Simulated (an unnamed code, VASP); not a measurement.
# HfO2: VASP beside the unnamed code, part 2 of 3

Wanted: the spread between two codes on one cell, functional and k mesh. The cell is taken from a series of runs on this material, whose earlier steps may have relaxed, scaled, displaced or heated it; both programs get it as it stands.

VASP 6.6.1 and the unnamed code.

So far: The starting structure; VASP: zone-centre phonons, PBE, pair 1.

## 3. The unnamed code: zone-centre phonons, PBE, pair 1

Level of this step: the unnamed code beside VASP: Kohn-Sham DFT, plane waves, PBE (unnamed code).

The unnamed code runs on its PAW soft_1 files.

The same cell, functional and mesh now go to the unnamed code, which takes its cutoff from its data sets.

The input, input.yaml:

```yaml
crystal:
  lattice:
    - [3.2523832784, 0.0, 0.0]
    - [-1.6261916392, 2.7321471457, 0.0]
    - [0.0, 0.0, 28.308]
  atoms:
    - { symbol: Hf, position: [0.0, 0.0, 0.3532570298] }
    - { symbol: O, position: [0.3352174357, 0.6704348714, 0.3883462776] }
    - { symbol: O, position: [0.6647825643, 0.3295651286, 0.318167782] }
  periodic: [true, true, false]
kpoints:
  mp_grid: { grid: [9, 9, 1] }
hamiltonian:
  xc: pbe
  pseudopotentials: { kind: paw, paw: { folder: soft_1 } }
scf:
  occupations: { method: fixed }
output:
  eigenvalues: true
phonons:
  method: dfpt
```

The run is started by

```
$ dft run input.yaml --threads 4 --pin off --max-ram 16384MiB --backend cpu --events-out ev --progress --plain --runs-dir out
```

Numbers of over 12 decimals in the logs are rounded to 6 here.

The log of the run:

```text
Warning: crystal.symmetry: narrowed to the stabiliser of the run's FFT grids — unitary ops 4 → 2. A phonons.method: dfpt run fills in the rows of the dynamical matrix that it does not solve by its symmetry operations, which is exact only for operations that map its FFT grids onto themselves: filled in by any other, the frequencies could depend on the order in which like atoms are typed, or, by more than the grids' own error, on where the crystal sits among the grids' points. Excluded: 2 operations. The run can therefore solve more perturbations, solve them on more k-points, or both, and cost more. [rest of the remark cut]
Engine: dft, aarch64-unknown-linux-gnu
Pseudopotentials: kind: paw
Pseudopotential: Hf, paw, valence charge 26, recommended cutoff 420 eV (normal), soft_1/Hf.paw
Pseudopotential: O, paw, valence charge 6, recommended cutoff 420 eV (normal), soft_1/O.paw
Functional definition: PBE
  parameter kappa = 0.804
  parameter beta = 0.066725
  exchange = pbe_x(kappa = kappa, mu = beta*pi^2/3)
  correlation = pbe_c(beta = beta)
Crystal: 3 atoms, lattice volume = 251.545 Å³
Basis set: ecut = 420 eV, 4959 PW (Γ), exchange–correlation on 48×48×384 points (8 copies of the dense FFT grid, shifted against one another)
Bands: 23, of which v1, the nominal top of the filled ones, is band 19 counted from 1 (18 counted from 0)
Symmetry: 4 space group operations
k-points: 25 of 81 (irreducible under 2 space group operations, time reversal used)
Non-local potential: Hf, projectors of the file, l = 0: 3, l = 1: 2, l = 2: 2, l = 3: 3
Non-local potential: O, projectors of the file, l = 0: 2, l = 1: 2, l = 2: 1
PAW form: soft (Blöchl's): semilocal exchange-correlation on the pseudo side does not see the compensation charge
PAW one-centre angular grid: Hf, 590 points (default); XC on 64 Gauss nodes
PAW one-centre angular grid: O, 110 points (default); XC on 64 Gauss nodes
Initial density: superposition of atomic densities (neutral atoms: chi_scale 0, normalization atom)
Initial wavefunctions: pseudopotential atomic-orbital guess
Functional: x = pbe(κ = 0.804, μ = 0.219515), c = pbe(β = 0.066725)
SCF iter   1: F=—  HF=-16865.750824 eV  |F-HF|=—  |Δ(HF+E_count)|=         —  Δρ=7.37e-2  dr2=1.44e1  ethr=3.10e-3  ⟨swp⟩=6.9  Hψ=3078  notcnv=0  defer=45
preconditioner: auto → none  [insulator: Δε(μ)=7.477 eV  Ē_g=18.066 eV  n_scr=16 (ndim 8)  ℏωp=14.0 eV  f_vac=0.809  ε∞_Penn≈1.6]
SCF iter   2: F=—  HF=-16863.564377 eV  |F-HF|=—  |Δ(HF+E_count)|=    2.19e0  Δρ=6.41e-2  dr2=7.63e0  ethr=3.10e-3  ⟨swp⟩=5.0  Hψ=2064  notcnv=0  defer=42
SCF iter   3: F=—  HF=-16861.829315 eV  |F-HF|=—  |Δ(HF+E_count)|=    1.74e0  Δρ=1.11e-2  dr2=2.50e-1  ethr=3.10e-3  ⟨swp⟩=4.4  Hψ=1808  notcnv=0  defer=47
SCF iter   4: F=—  HF=-16861.803488 eV  |F-HF|=—  |Δ(HF+E_count)|=   2.58e-2  Δρ=3.75e-3  dr2=2.59e-2  ethr=6.57e-4  ⟨swp⟩=3.8  Hψ=1450  notcnv=0  defer=50
SCF iter   5: F=—  HF=-16861.799195 eV  |F-HF|=—  |Δ(HF+E_count)|=   4.29e-3  Δρ=8.71e-4  dr2=2.55e-3  ethr=6.82e-5  ⟨swp⟩=3.2  Hψ=1332  notcnv=0  defer=50
SCF iter   6: F=—  HF=-16861.798575 eV  |F-HF|=—  |Δ(HF+E_count)|=   6.20e-4  Δρ=1.75e-4  dr2=4.84e-5  ethr=6.70e-6  ⟨swp⟩=3.5  Hψ=1341  notcnv=0  defer=50
SCF iter   7: F=—  HF=-16861.798566 eV  |F-HF|=—  |Δ(HF+E_count)|=   8.55e-6  Δρ=8.00e-5  dr2=1.26e-5  ethr=1.27e-7  ⟨swp⟩=3.7  Hψ=1547  notcnv=0  defer=50
SCF iter   8: F=—  HF=-16861.798562 eV  |F-HF|=—  |Δ(HF+E_count)|=   4.25e-6  Δρ=3.08e-5  dr2=3.31e-6  ethr=3.31e-8  ⟨swp⟩=3.0  Hψ=1254  notcnv=0  defer=47
SCF iter   9: F=—  HF=-16861.798563 eV  |F-HF|=—  |Δ(HF+E_count)|=   1.03e-6  Δρ=6.14e-6  dr2=1.13e-7  ethr=8.72e-9  ⟨swp⟩=3.6  Hψ=1354  notcnv=0  defer=47
SCF iter  10: F=—  HF=-16861.798563 eV  |F-HF|=—  |Δ(HF+E_count)|=   4.53e-8  Δρ=7.04e-7  dr2=1.43e-9  ethr=2.98e-10  ⟨swp⟩=3.3  Hψ=1324  notcnv=0  defer=47
SCF iter  11: F=-16861.798563 eV  HF=-16861.798563 eV  |F-HF|=5.46e-11  |Δ(HF+E_count)|=  4.80e-10  Δρ=1.00e-7  dr2=2.26e-11  ethr=1.00e-12  ⟨swp⟩=19.7  Hψ=7433  notcnv=0
SCF 1 converged in 11 iterations: F = -16861.798563 eV  dr2 = 2.26e-11
  greatest PAW one-centre occupation: 0.999 electrons in one spin orbital (limit 2), on the Hf atom at site 0 (counted from 0), in its partial waves of l = 0
DFPT response loops at Γ: preconditioner auto → none (the input reference at scf.mixing.eps_inf says where Resta's filter doesn't serve); β = 0.50; Broyden in place of MSR1
SCF converged after 11 iterations
Free energy (F): -16861.798563 eV
Harris-Foulkes:  -16861.798563 eV  (|F-HF|=5.46e-11)
Internal energy: -16861.798563 eV  (E = F + TS)
E sigma→0 (E₀):  -16861.798563 eV
Fermi energy:    -7.987725 eV
--- Per-component energies (eV) ---
  E_band       = -819.769545
  E_kinetic    = 742.555866
  E_local      = -98891.703075  (includes V_loc(G=0)·N_el)
  E_nonlocal   = 169.161634
  E_hartree    = 48874.520606
  E_xc         = -409.465624
  E_vxc        = -437.133765  (∫ρ·V_xc dr)
  E_paw        = -8026.131149  (= ΣΔE_a)
  E_vpaw       = -151.692307  (= ΣTr[D̂ρ^β])
  E_aug_tail   = 0.001497  (compensation charges beyond the density's cutoff)
  E_ewald      = 40679.261683
  E_smearing   = -0.000000  (= −TS)
  E_closure    = 0.000000  (closes the sum)
  Σ components = -16861.798563   (vs F -16861.798563, Δ=0.00e0)
--- Band table (eV; the first three rows and the last of 25) ---
  k-point 0: bands = [... 15 lower, -11.3252, -8.5857, -8.2336, -8.1070, -2.8893, -2.6455, -2.1887, -0.5438]
  k-point 1: bands = [... 15 lower, -11.1558, -8.6400, -8.4254, -8.3702, -2.7526, -2.5727, -1.8104, -0.4529]
  k-point 2: bands = [... 15 lower, -10.7958, -9.5307, -8.7916, -8.0517, -2.9211, -1.8437, -1.4040, -0.1268]
  k-point 24: bands = [... 15 lower, -10.4021, -9.3836, -9.3188, -8.1507, -2.3730, -2.0285, -1.2891, 1.1496]
--- Phonons (Γ-DFPT): 9 representative perturbations + reference, on 25 of 81 k-points (Σ response iterations 42) ---
  ASR residual: 8.490e-5 → 0.000e0 eV/Å²; symmetrization residual: 4.774e-6 eV/Å²
  The last average, over the group as it would stand without the narrowing to the FFT grids, took up to 1.249e-6 eV/Å² of the zone centre's force constants
  ASR residual per site (eV/Å²): 5.37e-5 8.42e-5 8.49e-5
  Γ frequencies (cm⁻¹): 0.00 0.00 0.00 265.01 291.32 503.72 522.36 539.78 552.74
  non-analytic LO–TO correction: not included (Born effective charges unavailable; polar crystals: no LO–TO splitting at Γ)
```

Elapsed: 46 s, on 4 threads of Arm Neoverse V1, shared host; peak memory 0.94 GiB.

Reading the cycles: dr2 is the Hartree energy of the density residual (eV), the measure of convergence; HF is the Harris–Foulkes estimate of the energy, which meets the free energy F at convergence.

## 4. Comparison

Known differences besides the potentials themselves: fixed occupations in the unnamed code, narrow Gaussian smearing in VASP; the unnamed code cuts the interaction across the vacuum, VASP repeats the sheet with a dipole correction (LDIPOL); the data sets hold 38 valence electrons in the unnamed code (on its PAW soft_1 files) and 22 in VASP; the cutoff is 420 eV in the unnamed code and 600 eV in VASP. Total energies have different zeros and are not compared.

The two programs side by side:

| quantity | unnamed code | VASP | difference |
| --- | --- | --- | --- |
| frequency 1 of the sorted lists (cm⁻¹) | 0.0 | -42.7 | +42.7 |

That frequency is where the two lists differ most. Here are all the zone-centre modes by rising frequency (cm⁻¹; imaginary ones negative). Three are rigid translations and should lie at zero:

| program | modes |
| --- | --- |
| unnamed code | 0.0, 0.0, 0.0, 265.0, 291.3, 503.7, 522.4, 539.8, 552.7 |
| VASP | -42.7, -0.3, -0.1, 263.3, 290.4, 498.9, 499.9, 519.9, 552.1 |

Not compared: the zone-centre modes one by one (VASP has an acoustic mode far from zero). Where the cell holds vacuum, a pressure given here is an average over it and none of the material.

## 5. VASP: zone-centre phonons, PBE, pair 2

Second derivatives magnify differences that forces hide, and they need a tight electronic threshold.

The input, INCAR:

```
SYSTEM = HfO2
PREC = Accurate
ENCUT = 600
EDIFF = 1E-08
NELM = 120
ISMEAR = 0
SIGMA = 0.01
LREAL = .FALSE.
ALGO = Normal
GGA = PE
NBANDS = 17
LASPH = .TRUE.
LORBIT = 11
LWAVE = .FALSE.
LCHARG = .FALSE.
ISIF = 2
LDIPOL = .TRUE.
IDIPOL = 3
DIPOL = 0.5 0.5 0.353
LVHAR = .TRUE.
IBRION = 8
GGA_COMPAT = .FALSE.
EFERMI = MIDGAP
NELMDL = -8
KPAR = 2
```

The input, POSCAR:

```
HfO2
1.0
    3.2198594456      0.0000000000      0.0000000000
   -1.6099297228      2.7884800766      0.0000000000
    0.0000000000      0.0000000000     28.3080000000
Hf O
1 2
Direct
    0.0000000000      0.0000000000      0.3532570298
    0.3333333333      0.6666666667      0.3880614193
    0.6666666667      0.3333333333      0.3184526403
```

The input, KPOINTS:

```
Automatic mesh
0
Gamma
9 9 1
0 0 0
```

The projector-augmented-wave data sets are Hf_pv and O (PBE family, release 64).

The run is started by

```
$ mpirun -np 2 vasp_std
```

The log of the run:

```text
[... set-up lines as in an earlier step ...]
 entering main loop
       N       E                     dE             d eps       ncg     rms          rms(c)
DAV:   1     0.152875954371E+03    0.15288E+03   -0.10716E+04   504   0.106E+03
DAV:   2    -0.127906764342E+02   -0.16567E+03   -0.15725E+03   563   0.224E+02
DAV:   3    -0.349144638886E+02   -0.22124E+02   -0.22065E+02   474   0.849E+01
DAV:   4    -0.352970492554E+02   -0.38259E+00   -0.38165E+00   615   0.126E+01
[...]
DAV:  28    -0.298363884329E+02   -0.17240E-07    0.95095E-11   425   0.457E-05    0.170E-05
DAV:  29    -0.298363884451E+02   -0.12232E-07    0.13720E-10   337   0.394E-05    0.116E-05
DAV:  30    -0.298363884493E+02   -0.41309E-08    0.21719E-10   410   0.178E-05
   1 F= -.29836388E+02 E0= -.29836388E+02  d E =0.000000E+00
 Linear response reoptimize wavefunctions to high precision
DAV:   1    -0.298363884497E+02   -0.39586E-09    0.22126E-10   394   0.102E-05
DAV:   2    -0.298363884495E+02    0.18554E-09    0.22067E-10   424   0.212E-06
[...]
RMM:  12    -0.363669330192E+00   -0.12408E-06   -0.43837E-08  2727   0.103E-04    0.115E-05
RMM:  13    -0.363669316977E+00    0.13215E-07   -0.11475E-07  2652   0.828E-05    0.353E-06
RMM:  14    -0.363669323179E+00   -0.62021E-08    0.45818E-09  2621   0.782E-05    0.161E-06
 first order change of Fermi-energy  -0.17659E-05
 force on displaced ion       2 direction 1 :  -9.406   0.002   0.003
 Linear response progress:
  Degree of freedom:   4/  4
       N       E                     dE             d eps       ncg     rms          rms(c)
RMM:   1    -0.399069383934E+00   -0.39907E+00    0.28952E-01   993   0.392E+00
RMM:   2    -0.384628352807E+00    0.14441E-01   -0.10482E-02   718   0.709E-01    0.772E-01
RMM:   3    -0.385160215779E+00   -0.53186E-03   -0.44610E-03   696   0.343E-01    0.476E-01
RMM:   4    -0.386289303123E+00   -0.11291E-02   -0.19418E-03   723   0.246E-01    0.131E-01
[...]
RMM:  24    -0.386084082320E+00   -0.18095E-07    0.39581E-08   678   0.103E-04    0.916E-07
RMM:  25    -0.386084092487E+00   -0.10167E-07   -0.13705E-09   659   0.103E-04    0.805E-07
RMM:  26    -0.386084097749E+00   -0.52624E-08    0.14946E-08   645   0.102E-04    0.146E-07
 first order change of Fermi-energy  -0.30016E+01
 force on displaced ion       2 direction 3 :  -0.000   0.000 -14.330
 Linear response finished
```

From OUTCAR (step 5):

```text
  Total        0.3276002      0.3276002     -0.5103525      0.0000000      0.0000000      0.0000000
  in kB        2.0650998      2.0650998     -3.2171196      0.0000000      0.0000000      0.0000000
  external PRESSURE =       0.3043600 kB  Pullay stress =       0.0000000 kB

 POSITION                                       TOTAL-FORCE (eV/Angst)
 -----------------------------------------------------------------------------------
      0.00000      0.00000     10.00000         0.000000      0.000000      0.000000
     -0.00000      1.85899     10.98524         0.000000     -0.000000     -0.215690
      1.60993      0.92949      9.01476        -0.000000      0.000000      0.215690
 -----------------------------------------------------------------------------------
    total drift:                                0.000000     -0.000000     -0.000019

[... 2 further parts left out ...]
```

## 6. The unnamed code: zone-centre phonons, PBE, pair 2

The same cell, functional and mesh now go to the unnamed code, which takes its cutoff from its data sets.

The cell is taken from a series of runs on this material, whose earlier steps may have relaxed, scaled, displaced or heated it; both programs get it as it stands.

input.yaml, the sections that differ from step 3:

```yaml
crystal:
  lattice:
    - [3.2198594456, 0.0, 0.0]
    - [-1.6099297228, 2.7884800766, 0.0]
    - [0.0, 0.0, 28.308]
  atoms:
    - { symbol: Hf, position: [0.0, 0.0, 0.3532570298] }
    - { symbol: O, position: [0.3333333333, 0.6666666667, 0.3880614193] }
    - { symbol: O, position: [0.6666666667, 0.3333333333, 0.3184526403] }
  periodic: [true, true, false]
# kpoints, hamiltonian, scf, output, phonons: as in step 3
```

The run is started by

```
$ dft run input.yaml --threads 4 --pin off --max-ram 16384MiB --backend cpu --events-out ev --progress --plain --runs-dir out
```

The log of the run:

```text
[...]
Crystal: 3 atoms, lattice volume = 254.164 Å³
Basis set: ecut = 420 eV, 5027 PW (Γ), exchange–correlation on 48×48×384 points (8 copies of the dense FFT grid, shifted against one another)
Bands: 23, of which v1, the nominal top of the filled ones, is band 19 counted from 1 (18 counted from 0)
Symmetry: 12 space group operations
[...]
k-point 2: bands = [... 15 lower, -10.7589, -9.4970, -8.6533, -8.0437, -2.8841, -1.7704, -1.4677, -0.1897]
  k-point 24: bands = [... 15 lower, -10.3630, -9.3740, -9.2423, -8.0960, -2.3945, -2.0741, -1.0611, 1.2676]
[...]
ASR residual: 1.354e-4 → 0.000e0 eV/Å²; symmetrization residual: 4.812e-6 eV/Å²
[...]
ASR residual per site (eV/Å²): 7.12e-5 1.35e-4 1.20e-4
  Γ frequencies (cm⁻¹): 0.00 0.00 0.00 272.97 272.97 511.25 511.25 533.21 546.96
[...]
[key lines of the parts left out:]
SCF converged after 11 iterations
Free energy (F): -16861.830578 eV
Fermi energy:    -7.957059 eV
```

Wall time 37 s (4 threads of Arm Neoverse V1, shared host); peak memory 0.94 GiB.

## 7. Side by side

What differs besides the data sets and the points named for the pairs above, as far as they apply: the data sets hold 38 valence electrons in the unnamed code (on its PAW soft_1 files) and 22 in VASP. Total energies have different zeros and are not compared.

The two programs side by side:

| quantity | unnamed code | VASP | difference |
| --- | --- | --- | --- |
| frequency 1 of the sorted lists (cm⁻¹) | 0.0 | -42.4 | +42.4 |

That frequency is where the two lists differ most. Here are all the zone-centre modes by rising frequency (cm⁻¹; imaginary ones negative). Three are rigid translations and should lie at zero:

| program | modes |
| --- | --- |
| unnamed code | 0.0, 0.0, 0.0, 273.0, 273.0, 511.2, 511.2, 533.2, 547.0 |
| VASP | -42.4, -0.1, -0.1, 270.8, 270.8, 491.6, 507.5, 507.5, 546.5 |

Not compared: the zone-centre modes one by one (VASP has an acoustic mode far from zero). Where the cell holds vacuum, a pressure given here is an average over it and none of the material.

## Correction: the dipole correction in a response run

The input of VASP's phonon run in step 5 combines linear response (IBRION = 8) with the dipole correction (LDIPOL). VASP doesn't warn of that, but in this version the combination can spoil the modes that move atoms along the normal. The modes show it: a free slab can be moved in any direction at no cost, so three of them must be zero, yet only two lie within 10 cm⁻¹ of zero.

The rerun leaves the dipole correction out. Changes to INCAR:

```diff
-LDIPOL = .TRUE.
-IDIPOL = 3
-DIPOL = 0.5 0.5 0.353
-LVHAR = .TRUE.
-KPAR = 2
+KPAR = 4
```

KPAR shares the k points among the ranks. Before and after:

| run | LDIPOL |
| --- | --- |
| first run | on |
| rerun | off |
| finite displacements | on |

The modes in cm⁻¹, with imaginary ones negative and each column sorted, so that a row need not be the same vibration throughout:

| no. | first run | rerun | finite displacements | unnamed code, unchanged |
| --- | --- | --- | --- | --- |
| 1 | -42.4 | -0.1 | -0.1 | 0.0 |
| 2 | -0.1 | -0.1 | -0.1 | 0.0 |
| 3 | -0.1 | -0.1 | 0.0 | 0.0 |
| 4 | 270.8 | 270.8 | 271.1 | 273.0 |
| 5 | 270.8 | 270.8 | 271.1 | 273.0 |
| 6 | 491.6 | 507.5 | 507.4 | 511.2 |
| 7 | 507.5 | 507.5 | 507.4 | 511.2 |
| 8 | 507.5 | 528.1 | 534.3 | 533.2 |
| 9 | 546.5 | 545.2 | 545.3 | 547.0 |

Finite displacements (IBRION = 6) are an independent check, and do work with the dipole correction. Row by row, the rerun and that check differ by at most 6.2 cm⁻¹. The first run was on 2 MPI ranks of Intel Xeon Platinum 8488C (Sapphire Rapids), shared host. The new runs used another build of VASP 6.6.1, on 4 MPI ranks of AMD EPYC (Zen 3) in a virtual machine, shared host.

Other runs of this study shared this setting, and were rerun too (modes are numbered from the lowest):

| run | quantity | first | rerun |
| --- | --- | --- | --- |
| PBE phonon run, first cell vector 3.252 Å | mode 1 (cm⁻¹) | -42.7 | -0.3 |
|  | mode 7 (cm⁻¹) | 499.9 | 519.9 |

Row by row, the first run and the rerun differ most at no. 1 (-42.4 against -0.1 cm⁻¹), no. 6 (491.6 against 507.5 cm⁻¹) and no. 8 (507.5 against 528.1 cm⁻¹). Row by row, the rerun and the unnamed code differ by at most 5.2 cm⁻¹. These values supersede the first ones. Other numbers and conclusions above still rest on the first settings, and may be off too.

(Part 2 of 3 ends here.)

[Lines on the potential files, build, host, timing and source positions are cut from VASP's logs without a mark.]

[Logs are printed without paths, hosts, clocks, repeated set-up lines and the standing remarks that a program may print on its own settings, such as how far it seeks lower states.]

[Hosts, paths, dates, database ids (printed as entryN), source tags and the programs' standing remarks are cut or masked in the printed files.]

[VASP runs that did not converge can be left out without a line of their own.]
